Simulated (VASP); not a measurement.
Here is a VASP 6.6.1 calculation.

Contents of INCAR:

```
SYSTEM = RuIBr
  ALGO = Normal
  DIPOL = 0.5 0.5 0.291
  EDIFF = 1E-6
  EDIFFG = -0.005
  ENCUT = 600
  GGA = PS
  IBRION = 2
  IDIPOL = 3
  ISIF = 3
  ISMEAR = -1
  LASPH = .TRUE.
  LCHARG = .FALSE.
  LDIPOL = .TRUE.
  LREAL = .FALSE.
  LWAVE = .FALSE.
  NELM = 60
  NSW = 80
  PREC = Accurate
  SIGMA = 0.02
```

KPOINTS

```
k-points
0
G
  12 12 1
  0 0 0
```

File POSCAR:

```
RuIBr
1.0
    3.7604900975      0.0000000000      0.0000000000
   -1.8802450488      3.2566799551      0.0000000000
    0.0000000000      0.0000000000     30.9649853632
Ru Br I
1 1 1
Direct
    0.3333333333      0.6666666667      0.2845756264
    0.6666666667      0.3333333333      0.3460218656
    0.6666666667      0.3333333333      0.2413551243
```

Potentials or basis: VASP PAW PBE potentials, release 64 (Ru_pv, Br, I).

Command:

```console
$ cat potpaw_PBE.64/Ru_pv/POTCAR potpaw_PBE.64/Br/POTCAR potpaw_PBE.64/I/POTCAR > POTCAR
$ mpirun -np 1 vasp_std > vasp.out
```

(1) What does it give for the relaxed cell?

(2) Predict the band gap on the k mesh.

(3) Estimate the space group after relaxing (to 0.1 Å).

## Answers

(1) a = 3.691 Å, b = 3.691 Å, c = 30.683 Å, α = 90.00°, β = 90.00°, γ = 120.00°.

(2) 0.56 eV (least direct gap 0.61 eV).

(3) P3m1 (No. 156).

Caveat: the relaxation moved the vacuum too, so the length across it says nothing of the material; spin-orbit coupling is left out, which moves the levels of the heavy elements.

Cost: the PBEsol cell relaxation behind this (3 atoms in its input) took 22 min of wall time on one MPI rank of virtual AMD Turin. The host was shared with other jobs, which can slow a run.

A second look at the settings:

A setting needs another look in the VASP run above. ISIF = 3 relaxes the whole cell, including the vector across the vacuum. That length has no physical value to relax to, so the relaxed volume means nothing, and if the vacuum shrinks the periodic images begin to interact. Only the in-plane vectors should relax.

The run was repeated with this line in the INCAR, and nothing else changed:

```
LATTICE_CONSTRAINTS = .TRUE. .TRUE. .FALSE.
```

|  | first run | second run |
| --- | --- | --- |
| length of the vector across the vacuum (Å) | 30.683 | 30.965 |
| relaxed length of the first cell vector (Å) | 3.691 | 3.691 |
| relaxed length of the second cell vector (Å) | 3.691 | 3.691 |
| gap on the k mesh (eV) | 0.56 | 0.56 |

The first run's third vector and volume are artefacts of the relaxation. The in-plane vectors agree to 0.002 Å, so those stand.

Both runs used VASP 6.6.1, the later one in a build with local bug fixes that don't change this comparison. The second took 9.2 min on one core of an Intel Xeon 6975P-C, on a shared host.
